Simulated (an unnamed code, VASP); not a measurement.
# PtSe2 in two plane-wave programs

Aim: how closely do two programs agree when they are given the same cell, functional and k mesh? The cell is taken from a series of runs on this material, whose earlier steps may have relaxed, scaled, displaced or heated it; both programs get it as it stands.

Program: the unnamed code. Level of theory: plane waves, with VASP 6.6.1 beside it; PBE. Results are calculated unless marked as measured.

### Step 1. The structure

The cell holds 3 atoms: 1 Pt and 2 Se. Cell: a = 3.636 Å, b = 3.581 Å, c = 30.460 Å, α = 90.0°, β = 90.0°, γ = 120.5°. Vacuum lies along c.

### Step 2. The unnamed code: zone-centre phonons, PBE

The unnamed code runs on its PAW soft_1 files.

Second derivatives magnify differences that forces hide, and they need a tight electronic threshold.

The input, input.yaml:

```yaml
crystal:
  lattice:
    - [3.6356522759, 0.0, 0.0]
    - [-1.817826138, 3.0855958857, 0.0]
    - [0.0, 0.0, 30.46]
  atoms:
    - { symbol: Pt, position: [0.3301299384, 0.6602598768, 0.3282994091] }
    - { symbol: Se, position: [0.6682683641, 0.3365367282, 0.3773639533] }
    - { symbol: Se, position: [0.6682683641, 0.3365367282, 0.2792348648] }
  periodic: [true, true, false]
kpoints:
  mp_grid: { grid: [15, 15, 1] }
hamiltonian:
  xc: pbe
  pseudopotentials: { kind: paw, paw: { folder: soft_1 } }
scf:
  occupations: { method: methfessel_paxton, width: 0.2 }
output:
  eigenvalues: true
phonons:
  method: dfpt
```

On the command line:

```bash
dft run input.yaml --threads 4 --pin off --max-ram 16384MiB --backend cpu --events-out ev --progress --plain --runs-dir out
```

Numbers of over 12 decimals in the logs are rounded to 6 here.

Output:

```text
Warning: crystal.symmetry: narrowed to the stabiliser of the run's FFT grids — unitary ops 4 → 2. A phonons.method: dfpt run fills in the rows of the dynamical matrix that it does not solve by its symmetry operations, which is exact only for operations that map its FFT grids onto themselves: filled in by any other, the frequencies could depend on the order in which like atoms are typed, or, by more than the grids' own error, on where the crystal sits among the grids' points. Excluded: 2 operations. The run can therefore solve more perturbations, solve them on more k-points, or both, and cost more. [rest of the remark cut]
Engine: dft, aarch64-unknown-linux-gnu
Pseudopotentials: kind: paw
Pseudopotential: Pt, paw, valence charge 18, recommended cutoff 420 eV (normal), soft_1/Pt.paw
Pseudopotential: Se, paw, valence charge 16, recommended cutoff 420 eV (normal), soft_1/Se.paw
Functional definition: PBE
  parameter kappa = 0.804
  parameter beta = 0.066725
  exchange = pbe_x(kappa = kappa, mu = beta*pi^2/3)
  correlation = pbe_c(beta = beta)
Crystal: 3 atoms, lattice volume = 341.705 Å³
Basis set: ecut = 420 eV, 6557 PW (Γ), exchange–correlation on 60×60×432 points (8 copies of the dense FFT grid, shifted against one another)
Bands: 30, of which v1, the nominal top of the filled ones, is band 25 counted from 1 (24 counted from 0)
Symmetry: 4 space group operations
k-points: 64 of 225 (irreducible under 2 space group operations, time reversal used)
Non-local potential: Pt, projectors of the file, l = 0: 3, l = 1: 2, l = 2: 2, l = 3: 1
Non-local potential: Se, projectors of the file, l = 0: 2, l = 1: 2, l = 2: 3, l = 3: 1
PAW form: soft (Blöchl's): semilocal exchange-correlation on the pseudo side does not see the compensation charge
PAW one-centre angular grid: Pt, 590 points (default); XC on 64 Gauss nodes
PAW one-centre angular grid: Se, 590 points (default); XC on 64 Gauss nodes
Initial density: superposition of atomic densities (neutral atoms: chi_scale 0, normalization atom)
Initial wavefunctions: pseudopotential atomic-orbital guess
Functional: x = pbe(κ = 0.804, μ = 0.219515), c = pbe(β = 0.066725)
SCF iter   1: F=—  HF=-23463.257937 eV  |F-HF|=—  |Δ(HF+E_count)|=         —  Δρ=2.89e-2  dr2=3.11e0  ethr=3.10e-3  ⟨swp⟩=11.9  Hψ=11193  notcnv=0
preconditioner: auto → LDOS  [metal: Δε(μ)=0.016 eV  Ē_g=8.856 eV  σ=0.200 eV  W_gap=0.07  n_scr=18 (ndim 8)  ℏωp=9.4 eV  f_vac=0.778  D(μ)=2.32/eV (n_scr^D=10)  β→1.0]
SCF iter   2: F=—  HF=-23462.785749 eV  |F-HF|=—  |Δ(HF+E_count)|=   4.72e-1  S|Δr|=    0.00e0  Δρ=8.28e-3  dr2=2.86e-1  ethr=3.10e-3  ⟨swp⟩=3.0  Hψ=5044  notcnv=0
SCF iter   3: F=—  HF=-23462.724249 eV  |F-HF|=—  |Δ(HF+E_count)|=   6.15e-2  S|Δr|=    0.00e0  Δρ=3.80e-3  dr2=7.12e-2  ethr=5.72e-4  ⟨swp⟩=3.1  Hψ=4598  notcnv=0
SCF iter   4: F=—  HF=-23462.701971 eV  |F-HF|=—  |Δ(HF+E_count)|=   2.23e-2  S|Δr|=    0.00e0  Δρ=1.18e-3  dr2=4.95e-3  ethr=1.42e-4  ⟨swp⟩=3.9  Hψ=5176  notcnv=0
SCF iter   5: F=—  HF=-23462.700972 eV  |F-HF|=—  |Δ(HF+E_count)|=   9.99e-4  S|Δr|=    0.00e0  Δρ=1.98e-4  dr2=1.31e-4  ethr=9.90e-6  ⟨swp⟩=2.7  Hψ=3615  notcnv=0
SCF iter   6: F=—  HF=-23462.701014 eV  |F-HF|=—  |Δ(HF+E_count)|=   4.26e-5  S|Δr|=    0.00e0  Δρ=5.98e-5  dr2=1.44e-5  ethr=2.63e-7  ⟨swp⟩=3.6  Hψ=4274  notcnv=0
SCF iter   7: F=—  HF=-23462.701019 eV  |F-HF|=—  |Δ(HF+E_count)|=   4.97e-6  S|Δr|=    0.00e0  Δρ=5.81e-6  dr2=1.06e-7  ethr=2.88e-8  ⟨swp⟩=3.2  Hψ=3594  notcnv=0
SCF iter   8: F=—  HF=-23462.701121 eV  |F-HF|=—  |Δ(HF+E_count)|=   1.01e-4  S|Δr|=    0.00e0  Δρ=1.60e-6  dr2=1.14e-8  ethr=2.11e-10  ⟨swp⟩=4.0  Hψ=4824  notcnv=0
SCF iter   9: F=—  HF=-23462.701121 eV  |F-HF|=—  |Δ(HF+E_count)|=   1.95e-8  S|Δr|=    0.00e0  Δρ=4.51e-7  dr2=9.64e-10  ethr=2.27e-11  ⟨swp⟩=3.2  Hψ=4260  notcnv=0
SCF iter  10: F=—  HF=-23462.701121 eV  |F-HF|=—  |Δ(HF+E_count)|=   6.60e-9  S|Δr|=    0.00e0  Δρ=1.17e-7  dr2=7.78e-11  ethr=1.93e-12  ⟨swp⟩=3.5  Hψ=3907  notcnv=0
SCF iter  11: F=-23462.701121 eV  HF=-23462.701121 eV  |F-HF|=8.73e-11  |Δ(HF+E_count)|=  6.66e-10  S|Δr|=    0.00e0  Δρ=3.64e-8  dr2=7.96e-12  ethr=1.00e-12  ⟨swp⟩=15.6  Hψ=14431  notcnv=0
SCF 1 converged in 11 iterations: F = -23462.701121 eV  dr2 = 7.96e-12
  greatest PAW one-centre occupation: 1.000 electrons in one spin orbital (limit 2), on the Pt atom at site 0 (counted from 0), in its partial waves of l = 0
DFPT response loops at Γ: preconditioner auto → none (partly filled bands, converged f_vac=0.779); β = 0.50; Broyden in place of MSR1
SCF converged after 11 iterations
Stability not checked: this state was not tested for a lower state beside it, because cold or Methfessel-Paxton smearing, or corrected tetrahedra, fill the levels in a way that the test cannot read (fill_not_monotonic; see scf.lower_state_search)
Free energy (F): -23462.701121 eV
Harris-Foulkes:  -23462.701121 eV  (|F-HF|=8.73e-11)
Internal energy: -23462.704644 eV  (E = F + TS)
E sigma→0 (E₀):  -23462.702002 eV
Entropy (-TS):   0.003523 eV (1.174 meV/atom)
Fermi energy:    -4.728367 eV
Step filling:    the computed levels leave a gap of 0.0081 eV = 0.0 smearing widths at the electron count; against every level under it full and every level over it empty, smearing changes F+E_penalty+E_count by +2.076 meV and its σ→0 estimate by +1.195 meV
--- Per-component energies (eV) ---
  E_band       = -1845.216954
  E_kinetic    = 815.402364
  E_local      = -130882.345323  (includes V_loc(G=0)·N_el)
  E_nonlocal   = -502.868032
  E_hartree    = 64935.212487
  E_xc         = -400.689935
  E_vxc        = -449.662795  (∫ρ·V_xc dr)
  E_paw        = -13745.216188  (= ΣΔE_a)
  E_vpaw       = -696.168969  (= ΣTr[D̂ρ^β])
  E_aug_tail   = 0.000368  (compensation charges beyond the density's cutoff)
  E_ewald      = 56317.799614
  E_smearing   = 0.003523  (= −TS)
  E_closure    = -0.000000  (closes the sum)
  Σ components = -23462.701121   (vs F -23462.701121, Δ=0.00e0)
--- Band table (eV; the first three rows and the last of 64) ---
  k-point 0: bands = [... 21 lower, -7.3160, -6.3827, -4.1345, -4.0712, -3.9859, -3.7983, -1.9776 (-1.9776°), -0.4126, ... 1 higher]
  k-point 1: bands = [... 21 lower, -7.3609, -6.3141, -4.3410, -4.0888, -4.0579, -4.0303, -1.6694 (-1.6694°), -0.3324, ... 1 higher]
  k-point 2: bands = [... 21 lower, -7.4977, -6.1860, -4.7565, -4.5511, -4.3676, -3.9212, -1.0755 (-1.0755°), -0.1151, ... 1 higher]
  k-point 63: bands = [... 21 lower, -8.0983, -7.3121, -6.9219, -5.5695, -4.4647, -3.5026, -0.4037, 1.5102, ... 1 higher]
  ° read free of the cell's end (the report's vacuum.weakly_bound_levels)
--- Phonons (Γ-DFPT): 9 representative perturbations + reference, on 64 of 225 k-points (Σ response iterations 42) ---
  ASR residual: 6.589e-5 → 0.000e0 eV/Å²; symmetrization residual: 1.998e-5 eV/Å²
  The last average, over the group as it would stand without the narrowing to the FFT grids, took up to 8.408e-6 eV/Å² of the zone centre's force constants
  ASR residual per site (eV/Å²): 6.59e-5 1.69e-5 2.88e-5
  Γ frequencies (cm⁻¹): 0.00 0.00 0.00 101.87 103.67 112.81 117.77 134.00 193.44
  non-analytic LO–TO correction: not included (Born effective charges unavailable; polar crystals: no LO–TO splitting at Γ)
```

The job ended after 3.9 min (4 threads of Arm Neoverse V1, shared host; peak memory 2.3 GiB).

[end of part 1 of 2]

[Lines on the potential files, build, host, timing and source positions are cut from VASP's logs without a mark.]

[Logs are printed without paths, hosts, clocks, repeated set-up lines and the standing remarks that a program may print on its own settings, such as how far it seeks lower states.]

[Hosts, paths, dates, database ids (printed as entryN), source tags and the programs' standing remarks are cut or masked in the printed files.]

[VASP runs that did not converge can be left out without a line of their own.]
